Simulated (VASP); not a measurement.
Here is a VASP 6.6.1 calculation.

POSCAR

```
AlBAs2
1.0
    3.6608835434      0.0000000000      0.0000000000
    0.0000000000      3.6608835434      0.0000000000
    0.0000000000      0.0000000000      5.4129837993
B As Al
1 2 1
Direct
    0.0000000000      0.0000000000      0.0000000000
    0.0000000000      0.5000000000      0.2128693898
    0.5000000000      0.0000000000      0.7871306102
    0.5000000000      0.5000000000      0.5000000000
```

File INCAR.step1:

```
PREC = Accurate
ENCUT = 500
EDIFF = 1E-8
ISMEAR = 0
SIGMA = 0.01
LREAL = False
LASPH = True
NELM = 100
ALGO = Normal
LWAVE = True
LCHARG = False
GGA = PS
```

INCAR.step2

```
PREC = Accurate
ENCUT = 500
EDIFF = 1E-8
ISMEAR = 0
SIGMA = 0.01
LREAL = False
LASPH = True
NELM = 1
ALGO = Exact
LWAVE = True
LCHARG = False
GGA = PS
NBANDS = 104
LOPTICS = True
ISTART = 1
```

INCAR.step3

```
PREC = Accurate
ENCUT = 500
EDIFF = 1E-8
ISMEAR = 0
SIGMA = 0.01
LREAL = False
LASPH = True
ALGO = EVGW0
LWAVE = False
LCHARG = False
GGA = PS
NELMGW = 1
NBANDS = 104
ENCUTGW = 60.0
NOMEGA = 48
PRECFOCK = Fast
ISTART = 1
NBANDSGW = 16
```

KPOINTS

```
Automatic mesh
0
Gamma
  2 2 2
```

Potentials or basis: VASP PAW PBE potentials, release 64 (B_GW, As_GW, Al_GW).

Run with:

```bash
$ cat potpaw_PBE.64/B_GW/POTCAR potpaw_PBE.64/As_GW/POTCAR potpaw_PBE.64/Al_GW/POTCAR > POTCAR
$ cp INCAR.step1 INCAR
$ mpirun -np 1 vasp_std > vasp.out
$ cp INCAR.step2 INCAR
$ mpirun -np 1 vasp_std > vasp.out
$ cp INCAR.step3 INCAR
$ mpirun -np 1 vasp_std > vasp.out
```

Q: Predict the quasiparticle gap.

A: 0.91 eV.

Q: Estimate the least direct quasiparticle gap.

A: 1.01 eV.

Q: Estimate the band gap on the k mesh, mean-field level.

A: 0.57 eV, direct.

Caveat: the k points lie up to 0.86 Å⁻¹ apart; screening cutoff and mesh are small and nothing is extrapolated, so the quasiparticle values aren't converged. A k mesh can miss the band edges.

Cost: the VASP run behind this (4 atoms in its input) needed 50 s on one MPI rank of Intel Xeon 6975P-C (Granite Rapids). The host was shared, so the time is rough.

A closer look at the VASP input:

The output of the VASP run above holds a warning:

```
Automatic setting of frequency mesh for GW failed. Frequency mesh
properly not suitable for determining QP energies. Consider
increasing number of kpoints.
```

The frequency grid, with NOMEGA = 48 and OMEGAMAX left to VASP, is too coarse for a Kohn–Sham gap of 0.57 eV. The warning speaks of k-points, but it appears when OMEGAMAX/NOMEGA is more than about half the Kohn–Sham gap, and a denser frequency grid ends it on the same k mesh.

So the calculation was run again with these lines in the INCAR, and nothing else changed:

```
NOMEGA = 128
OMEGAMAX = 30
```

The warning no longer appears. A third run, with NOMEGA = 224, tests whether that is enough.

|  | first run | second run | third run |
| --- | --- | --- | --- |
| quasiparticle gap (eV) | 0.91 | 0.88 | 0.87 |
| least direct quasiparticle gap (eV) | 1.01 | 0.98 | 0.97 |

Here the coarse grid did little harm: the three values of the gap lie within 0.04 eV, and those of the direct gap within 0.04 eV. That could only be known by checking. The k mesh, the bands and the response cutoff are unchanged, so this says nothing about their convergence.

All runs used VASP 6.6.1, the later ones in a build with local bug fixes that don't change this comparison. The second took 95 s on one core of an Intel Xeon 6975P-C, on a shared host.
